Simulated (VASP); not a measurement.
# G0W0 gap of WS2 (Tungstenite) against strain, part 4 of 5 (continued)

Wanted: the deformation potential of the gap of WS2 (Tungstenite), from G0W0. The cell has space group P6_3/mmc. The start is a cell from a database of measured crystal structures.

VASP 6.6.1, plane waves and PAW; the level of theory is named at each step.

So far, quasiparticle gap on the mesh (eV): step 5 (G0W0) 1.58. Also gap on the k-mesh (eV): step 4 (empty bands) 1.04; step 6 (ground state of a strained cell, scale 0.94) 0.985.

The database entry behind the starting cell differs from later determinations by our own check (an axis about 1.4 % long against later determinations), so it need not match the best structure at ambient conditions.

## 9. Ground state of a strained cell, scale 0.97

This step: PBE, no spin polarisation; plane waves and PAW (W_sv_GW, S_GW) (VASP 6.6.1).

The volume is scaled by 0.97, at the same cutoff, mesh and band count, and the chain is run again.

Contents of INCAR:

```
SYSTEM = WS2
PREC = Accurate
ENCUT = 340
EDIFF = 1E-08
NELM = 100
ISMEAR = 0
SIGMA = 0.01
LREAL = .FALSE.
ALGO = Normal
GGA = PE
NBANDS = 32
LASPH = .TRUE.
LORBIT = 11
LWAVE = .TRUE.
LCHARG = .FALSE.
KPAR = 4
```

Changes to POSCAR since step 8:

```diff
@@ -2,5 +2,5 @@
 1.0
-    3.1150838257      0.0000000000      0.0000000000
-   -1.5575419129      2.6977417280      0.0000000000
-    0.0000000000      0.0000000000     12.2448263589
+    3.1478765916      0.0000000000      0.0000000000
+   -1.5739382958      2.7261410963      0.0000000000
+    0.0000000000      0.0000000000     12.3737287406
 W S
```

KPOINTS is that of step 8.

Launch:

```sh
mpirun -np 8 vasp_std
```

Log:

```text
[... set-up lines as in an earlier step ...]
 entering main loop
       N       E                     dE             d eps       ncg     rms          rms(c)
DAV:   1     0.355530635905E+03    0.35553E+03   -0.24195E+04   520   0.110E+03
DAV:   2    -0.312452665741E+02   -0.38678E+03   -0.38035E+03   576   0.326E+02
DAV:   3    -0.555139612429E+02   -0.24269E+02   -0.24143E+02   568   0.827E+01
DAV:   4    -0.564022251999E+02   -0.88826E+00   -0.88743E+00   664   0.157E+01
[...]
DAV:  18    -0.512099715053E+02   -0.61019E-07   -0.48686E-08   520   0.976E-04    0.114E-03
DAV:  19    -0.512099715230E+02   -0.17767E-07   -0.21625E-09   368   0.253E-04    0.851E-04
DAV:  20    -0.512099715238E+02   -0.76398E-09   -0.74796E-10   360   0.139E-04
   1 F= -.51209972E+02 E0= -.51209972E+02  d E =-.162481-107
 writing wavefunctions
```

Elapsed: 12 s, on 8 MPI ranks; peak memory 1.3 GiB.

Parts of OUTCAR (step 9):

```text
  Total        3.2532320      3.2532320      4.8974734      0.0000000      0.0000000      0.0000000
  in kB       49.0861536     49.0861536     73.8951690      0.0000000      0.0000000      0.0000000
  external PRESSURE =      57.3558254 kB  Pullay stress =       0.0000000 kB

 POSITION                                       TOTAL-FORCE (eV/Angst)
 -----------------------------------------------------------------------------------
      1.57394      0.90871      9.28030        -0.000000      0.000000      0.000000
     -0.00000      1.81743      3.09343         0.000000     -0.000000      0.000000
      1.57394      0.90871      4.64345         0.000000      0.000000      0.628642
     -0.00000      1.81743     10.83032         0.000000      0.000000      0.628642
      1.57394      0.90871      1.54341        -0.000000      0.000000     -0.628642
     -0.00000      1.81743      7.73028         0.000000     -0.000000     -0.628642
 -----------------------------------------------------------------------------------
    total drift:                               -0.000000      0.000000     -0.000000

  FREE ENERGIE OF THE ION-ELECTRON SYSTEM (eV)
  ---------------------------------------------------
  free  energy   TOTEN  =       -51.2099715238 eV

  energy  without entropy=      -51.2099715238  energy(sigma->0) =      -51.20997152

[... 1 part as in an earlier step ...]

[... 2 further parts left out ...]
[key lines of the parts left out:]
E-fermi :   8.0621
```

The run ends at a pressure of 5.74 GPa, with forces up to 0.63 eV/Å.

## 10. Empty bands, scale 0.97

The empty bands are made again, for the run that follows.

Contents of INCAR:

```
SYSTEM = WS2
PREC = Accurate
ENCUT = 340
ISMEAR = 0
SIGMA = 0.01
LREAL = .FALSE.
GGA = PE
NBANDS = 328
LASPH = .TRUE.
ALGO = Exact
NELM = 1
LWAVE = .TRUE.
LCHARG = .FALSE.
LOPTICS = .TRUE.
NEDOS = 1000
CSHIFT = 0.1
```

POSCAR is that of step 9.

KPOINTS is that of step 9.

Launch:

```sh
mpirun -np 8 vasp_std
```

Log:

```text
[... set-up lines as in an earlier step ...]
 entering main loop
       N       E                     dE             d eps       ncg     rms          rms(c)
DIA:   1    -0.512099715187E+02   -0.51210E+02    0.00000E+00     0   0.000E+00
   1 F= -.51209972E+02 E0= -.51209972E+02  d E =-.687772E-60
 writing wavefunctions
 optical routines
 imaginary and real dielectric function
 recalculating local potential from charge density
 direction            1
 direction            2
 direction            3
```

Run time: 15 s. Hardware: 8 MPI ranks; peak memory 1.6 GiB; 96 s of CPU time.

From OUTCAR (step 10):

```text
  Total        3.2533244      3.2533244      4.8977469     -0.0000000      0.0000000     -0.0000000
  in kB       49.0875479     49.0875479     73.8992965     -0.0000000      0.0000000     -0.0000000
  external PRESSURE =      57.3581308 kB  Pullay stress =       0.0000000 kB

 POSITION                                       TOTAL-FORCE (eV/Angst)
 -----------------------------------------------------------------------------------
      1.57394      0.90871      9.28030         0.000000     -0.000000      0.000000
     -0.00000      1.81743      3.09343        -0.000000      0.000000      0.000000
      1.57394      0.90871      4.64345        -0.000000     -0.000000      0.628636
     -0.00000      1.81743     10.83032         0.000000      0.000000      0.628636
      1.57394      0.90871      1.54341        -0.000000     -0.000000     -0.628636
     -0.00000      1.81743      7.73028         0.000000      0.000000     -0.628636
 -----------------------------------------------------------------------------------
    total drift:                               -0.000000      0.000000     -0.000000

  FREE ENERGIE OF THE ION-ELECTRON SYSTEM (eV)
  ---------------------------------------------------
  free  energy   TOTEN  =       -51.2099715187 eV

  energy  without entropy=      -51.2099715187  energy(sigma->0) =      -51.20997152

[... 2 parts as in an earlier step ...]

[... 1 further part left out ...]
[key lines of the parts left out:]
E-fermi :   8.0213
```

## 11. G0W0, scale 0.97

This step: G0W0 on PBE, no spin polarisation; plane waves and PAW (W_sv_GW, S_GW) (VASP 6.6.1).

Contents of INCAR:

```
SYSTEM = WS2
PREC = Accurate
ENCUT = 340
ISMEAR = 0
SIGMA = 0.01
LREAL = .FALSE.
GGA = PE
NBANDS = 328
LASPH = .TRUE.
ALGO = EVGW0
NELMGW = 1
ENCUTGW = 120
NOMEGA = 48
PRECFOCK = Fast
NBANDSGW = 40
LWAVE = .FALSE.
LCHARG = .FALSE.
```

POSCAR is that of step 10.

KPOINTS is that of step 10.

Launch:

```sh
mpirun -np 8 vasp_std
```

Log:

```text
[banner, memory and clock lines left out]
running    8 mpi-ranks, on    1 nodes
[...]
[... a notice as in an earlier step ...]

 [... a notice as in an earlier step ...]

 LDA part: xc-table for (Slater+PW92), standard interpolation
 found WAVECAR, reading the header
 POSCAR, INCAR and KPOINTS ok, starting setup
[...]
reading WAVECAR
 the WAVECAR file was read successfully
 initial charge from wavefunction
 available memory per node:     62.43 GB, setting MAXMEM to     63930

 The Fermi energy was updated, please check that it is located mid-gap
 values below the HOMO (VB) or above the LUMO (CB) will cause erroneous energies
 E-fermi :   8.4162

 calculate exact exchange contribution
 the WAVEDER file was read successfully
 [... a notice as in an earlier step ...]

energies w=
    0.000    0.000    1.120    0.000    2.234    0.000    3.340    0.000
    4.433    0.000    5.511    0.000    6.570    0.000    7.610    0.000
    8.631    0.000    9.633    0.000   10.616    0.000   11.584    0.000
[...]
total number of BLAS operations       1648.70 Gflops
NQ=   3    0.3333    0.0000    0.0000,
|.........|.........|.........|.........|.........|.........|.........|.........
 performed       3453000 updates of chi_q(r,r)
 total number of BLAS operations       2777.58 Gflops
NQ=   4    0.5000    0.0000    0.0000,
|.........|.........|.........|.........|.........|.........|.........|.........
 performed       4464000 updates of chi_q(r,r)
 total number of BLAS operations       3595.82 Gflops
NQ=   5    0.1667    0.1667    0.0000,
|.........|.........|.........|.........|.........|.........|.........|.........
 performed       5816000 updates of chi_q(r,r)
 total number of BLAS operations       4655.87 Gflops
NQ=   6    0.3333    0.1667    0.0000,
|.........|.........|.........|.........|.........|.........|.........|.........
 performed       7325000 updates of chi_q(r,r)
 total number of BLAS operations       5862.12 Gflops
NQ=   7    0.3333    0.3333    0.0000,
|.........|.........|.........|.........|.........|.........|.........|.........
 performed       8205000 updates of chi_q(r,r)
 total number of BLAS operations       6534.48 Gflops
 resolving degeneracies of screened two electron integrals

 calculate QP shifts <psi_nk| G(iteration)W_0 |psi_nk>: iteration 1
 entering main loop
```

The job ended after 3.1 min (8 MPI ranks; peak memory 2.3 GiB).

OUTCAR, selected parts (step 11):

```text
 QP shifts <psi_nk| G(iteration)W_0 |psi_nk>: iteration 1
 for sc-GW calculations column KS-energies equals QP-energies in previous step
 and V_xc(KS)=  KS-energies - (<T + V_ion + V_H > + <T+V_H+V_ion>^1  + <V_x>^1)
 k-point   1 :       0.0000    0.0000    0.0000
  band No.  KS-energies  QP-energies   sigma(KS)   V_xc(KS)     V^pw_x(r,r')   Z            occupation Imag(sigma)
    ...
     23       5.5824       5.2657     -15.6808     -15.2716     -17.2768       0.7738       2.0000       0.2783
     24       6.3121       5.7940     -14.4420     -13.7714     -16.4546       0.7726       2.0000       0.3071
     25       6.7079       6.4346     -14.3857     -14.0345     -15.3373       0.7783       2.0000       0.2227
     26       7.9074       7.7590     -15.4224     -15.2308     -15.9208       0.7748       2.0000       0.1498
     27      10.2004      10.7666     -14.2156     -14.9439     -10.2988       0.7775       0.0000      -0.3195
     28      10.2004      10.7666     -14.2156     -14.9439     -10.2988       0.7775       0.0000      -0.3195
     29      10.2068      10.7669     -14.1451     -14.8653     -10.2090       0.7776       0.0000      -0.3211
     30      10.2068      10.7669     -14.1451     -14.8653     -10.2090       0.7776       0.0000      -0.3211
    ...

[... 2 parts as in an earlier step ...]

[... 1 further part left out ...]
[key lines of the parts left out:]
E-fermi :   8.4162
```

The gap is now 1.544 eV, -31 meV against the unstrained cell. Spin-orbit coupling is left out. VASP warns that the automatic setting of its frequency mesh failed and advises more k points, so the value is in doubt.

## 12. Ground state of a strained cell, scale 1.03

This step: PBE, no spin polarisation; plane waves and PAW (W_sv_GW, S_GW) (VASP 6.6.1).

The volume is scaled by 1.03, at the same cutoff, mesh and band count, and the chain is run again.

Contents of INCAR:

```
SYSTEM = WS2
PREC = Accurate
ENCUT = 340
EDIFF = 1E-08
NELM = 100
ISMEAR = 0
SIGMA = 0.01
LREAL = .FALSE.
ALGO = Normal
GGA = PE
NBANDS = 32
LASPH = .TRUE.
LORBIT = 11
LWAVE = .TRUE.
LCHARG = .FALSE.
KPAR = 4
```

Changes to POSCAR since step 11:

```diff
@@ -2,5 +2,5 @@
 1.0
-    3.1478765916      0.0000000000      0.0000000000
-   -1.5739382958      2.7261410963      0.0000000000
-    0.0000000000      0.0000000000     12.3737287406
+    3.2114871963      0.0000000000      0.0000000000
+   -1.6057435981      2.7812294959      0.0000000000
+    0.0000000000      0.0000000000     12.6237704256
 W S
```

KPOINTS is that of step 11.

Launch:

```sh
mpirun -np 8 vasp_std
```

Log:

```text
[... set-up lines as in an earlier step ...]
 entering main loop
       N       E                     dE             d eps       ncg     rms          rms(c)
DAV:   1     0.365547678875E+03    0.36555E+03   -0.23782E+04   520   0.109E+03
DAV:   2    -0.312394279792E+02   -0.39679E+03   -0.38957E+03   592   0.325E+02
DAV:   3    -0.561313302200E+02   -0.24892E+02   -0.24807E+02   560   0.845E+01
DAV:   4    -0.570681393765E+02   -0.93681E+00   -0.93610E+00   664   0.159E+01
[...]
DAV:  17    -0.513022553517E+02    0.20272E-07   -0.25763E-08   464   0.785E-04    0.525E-04
DAV:  18    -0.513022553198E+02    0.31939E-07   -0.47313E-09   384   0.387E-04    0.538E-04
DAV:  19    -0.513022553206E+02   -0.78853E-09   -0.11546E-09   360   0.170E-04
   1 F= -.51302255E+02 E0= -.51302255E+02  d E =-.618553E-81
 writing wavefunctions
```

The job ended after 11 s (8 MPI ranks; peak memory 1.3 GiB; 68 s of CPU time).

From OUTCAR (step 12):

```text
  Total       -3.2195181     -3.2195181     -2.2466566     -0.0000000      0.0000000      0.0000000
  in kB      -45.7477085    -45.7477085    -31.9238432     -0.0000000      0.0000000      0.0000000
  external PRESSURE =     -41.1397534 kB  Pullay stress =       0.0000000 kB

 POSITION                                       TOTAL-FORCE (eV/Angst)
 -----------------------------------------------------------------------------------
      1.60574      0.92708      9.46783         0.000000     -0.000000      0.000000
     -0.00000      1.85415      3.15594        -0.000000      0.000000      0.000000
      1.60574      0.92708      4.73729         0.000000     -0.000000     -0.424918
     -0.00000      1.85415     11.04917         0.000000     -0.000000     -0.424918
      1.60574      0.92708      1.57460         0.000000      0.000000      0.424918
     -0.00000      1.85415      7.88648        -0.000000      0.000000      0.424918
 -----------------------------------------------------------------------------------
    total drift:                               -0.000001      0.000000     -0.000000

  FREE ENERGIE OF THE ION-ELECTRON SYSTEM (eV)
  ---------------------------------------------------
  free  energy   TOTEN  =       -51.3022553206 eV

  energy  without entropy=      -51.3022553206  energy(sigma->0) =      -51.30225532

[... 1 part as in an earlier step ...]

[... 2 further parts left out ...]
[key lines of the parts left out:]
E-fermi :   7.2253
```

The run ends at a pressure of -4.11 GPa, with forces up to 0.42 eV/Å.

## 13. Empty bands, scale 1.03

The empty bands are made again, for the run that follows.

Contents of INCAR:

```
SYSTEM = WS2
PREC = Accurate
ENCUT = 340
ISMEAR = 0
SIGMA = 0.01
LREAL = .FALSE.
GGA = PE
NBANDS = 328
LASPH = .TRUE.
ALGO = Exact
NELM = 1
LWAVE = .TRUE.
LCHARG = .FALSE.
LOPTICS = .TRUE.
NEDOS = 1000
CSHIFT = 0.1
```

POSCAR is that of step 12.

KPOINTS is that of step 12.

Launch:

```sh
mpirun -np 8 vasp_std
```

Log:

```text
[... set-up lines as in an earlier step ...]
 entering main loop
       N       E                     dE             d eps       ncg     rms          rms(c)
DIA:   1    -0.513022553268E+02   -0.51302E+02    0.00000E+00     0   0.000E+00
   1 F= -.51302255E+02 E0= -.51302255E+02  d E =-.101160E-32
 writing wavefunctions
 optical routines
 imaginary and real dielectric function
 recalculating local potential from charge density
 direction            1
 direction            2
 direction            3
```

Run time: 16 s. Hardware: 8 MPI ranks; peak memory 1.7 GiB; 1.7 min of CPU time.

From OUTCAR (step 13):

```text
  Total       -3.2194401     -3.2194401     -2.2463652     -0.0000000      0.0000000      0.0000000
  in kB      -45.7466004    -45.7466004    -31.9197030     -0.0000000      0.0000000      0.0000000
  external PRESSURE =     -41.1376346 kB  Pullay stress =       0.0000000 kB

 POSITION                                       TOTAL-FORCE (eV/Angst)
 -----------------------------------------------------------------------------------
      1.60574      0.92708      9.46783        -0.000000      0.000000     -0.000000
     -0.00000      1.85415      3.15594         0.000000      0.000000     -0.000000
      1.60574      0.92708      4.73729        -0.000000      0.000000     -0.424919
     -0.00000      1.85415     11.04917         0.000000     -0.000000     -0.424919
      1.60574      0.92708      1.57460         0.000000      0.000000      0.424919
     -0.00000      1.85415      7.88648         0.000000     -0.000000      0.424919
 -----------------------------------------------------------------------------------
    total drift:                               -0.000001      0.000000     -0.000000

  FREE ENERGIE OF THE ION-ELECTRON SYSTEM (eV)
  ---------------------------------------------------
  free  energy   TOTEN  =       -51.3022553268 eV

  energy  without entropy=      -51.3022553268  energy(sigma->0) =      -51.30225533

[... 2 parts as in an earlier step ...]

[... 1 further part left out ...]
[key lines of the parts left out:]
E-fermi :   7.1737
```

## A fault in the set-up: too few frequencies

The main run discussed here is shown in an earlier part, not in this one. Step 8, named below, is in an earlier part.

Before these numbers are used, one warning in the log of the run of G0W0 on PBE for WS2 with 328 bands and a gap of 1.576 eV needs an answer:

```text
|     Automatic setting of frequency mesh for GW failed. Frequency mesh       |
|     properly not suitable for determining QP energies. Consider             |
|     increasing number of kpoints.                                           |
```

NOMEGA = 48 has to cover frequencies up to 420 eV, and near 10 eV its points are 0.98 eV apart. Its first step, 1.12 eV, is too large beside a starting gap of 1.04 eV. The warning suggests more k points, but the grid itself can be refined on the same mesh. Unless CSHIFT is set, fewer frequencies also mean a wider broadening of the response, and a wide broadening shifts the quasiparticle levels.

The rerun takes more frequencies, sets the end of the grid's dense part (OMEGAMAX), and fixes CSHIFT so that grid and broadening can be tested one at a time. After a fresh ground state and empty bands, the GW step runs with these changes:

```diff
-NOMEGA = 48
+NOMEGA = 384
+MAXMEM = 1400
+OMEGAMAX = 30
+CSHIFT = 0.2
```

MAXMEM only caps each rank's memory. All runs of the test:

| run | NOMEGA | OMEGAMAX (eV) | CSHIFT (eV) | spacing near 10 eV (eV) | grid warning | gap (eV) | wall time |
| --- | --- | --- | --- | --- | --- | --- | --- |
| first run | 48 | default | default | 0.98 | yes | 1.576 | 3.3 min |
| the same again | 48 | default | default | 0.98 | yes | 1.576 | 3.2 min |
| test | 192 | 30 | 0.4 | 0.31 | no | 1.425 | 3.8 min |
| test | 192 | 30 | 0.2 | 0.31 | no | 1.417 | 3.7 min |
| rerun | 384 | 30 | 0.2 | 0.15 | no | 1.412 | 4.4 min |

Doubling the grid from 192 to 384 points moves the gap by 5 meV, and the warning is gone. Halving the broadening from 0.4 to 0.2 eV moves it by 8 meV. That leaves about 0.02 eV of doubt from the frequency integration. The first run was on 8 MPI ranks of Intel Xeon Platinum 8259CL at 2.50GHz (Skylake/Cascade Lake), shared host. The new runs used another build of VASP 6.6.1, on 8 MPI ranks of AMD EPYC (Zen 4) in a virtual machine, shared host.

Each of these GW runs was repeated in this way:

| run | first gap (eV) | rerun (eV) | change (eV) | NOMEGA | last doubling (eV) | wall time, on various hosts |
| --- | --- | --- | --- | --- | --- | --- |
| G0W0 on PBE, first cell vector 3.180 Å, third cell vector 12.500 Å | 1.576 | 1.412 | -0.164 | 48 → 384 | -0.005 | 3.3 min (8 ranks) → 4.4 min (8 ranks) |
| G0W0 on PBE, first cell vector 3.115 Å, third cell vector 12.245 Å (step 8) | 1.507 | 1.356 | -0.151 | 48 → 384 | -0.001 | 3.2 min (8 ranks) → 3.7 min (8 ranks) |
| G0W0 on PBE, first cell vector 3.148 Å, third cell vector 12.374 Å (step 11) | 1.544 | 1.387 | -0.157 | 48 → 384 | -0.005 | 3.1 min (8 ranks) → 4 min (8 ranks) |

The coarse grids put every gap too high, by 0.15 to 0.16 eV. The reruns' values replace them. Differences between these gaps change by up to 0.013 eV. Anything else that rests on VASP's first quasiparticle levels still carries the first grid's error. The reruns keep the bands, response cutoff and k mesh of the first, so they say nothing about convergence in those.

(Continued in part 5 of 5.)

[Lines on the potential files, build, host, timing and source positions are cut from VASP's logs without a mark.]

[Logs are printed without paths, hosts, clocks, repeated set-up lines and the standing remarks that a program may print on its own settings, such as how far it seeks lower states.]

[Hosts, paths, dates, database ids (printed as entryN), source tags and the programs' standing remarks are cut or masked in the printed files.]

[Pressures printed for these runs are not shown converged in the cutoff: they can be off by several GPa and have the wrong sign.]

[In band tables of VASP the shares of atoms and orbitals are scaled to a sum of 1 inside the atoms' spheres.]
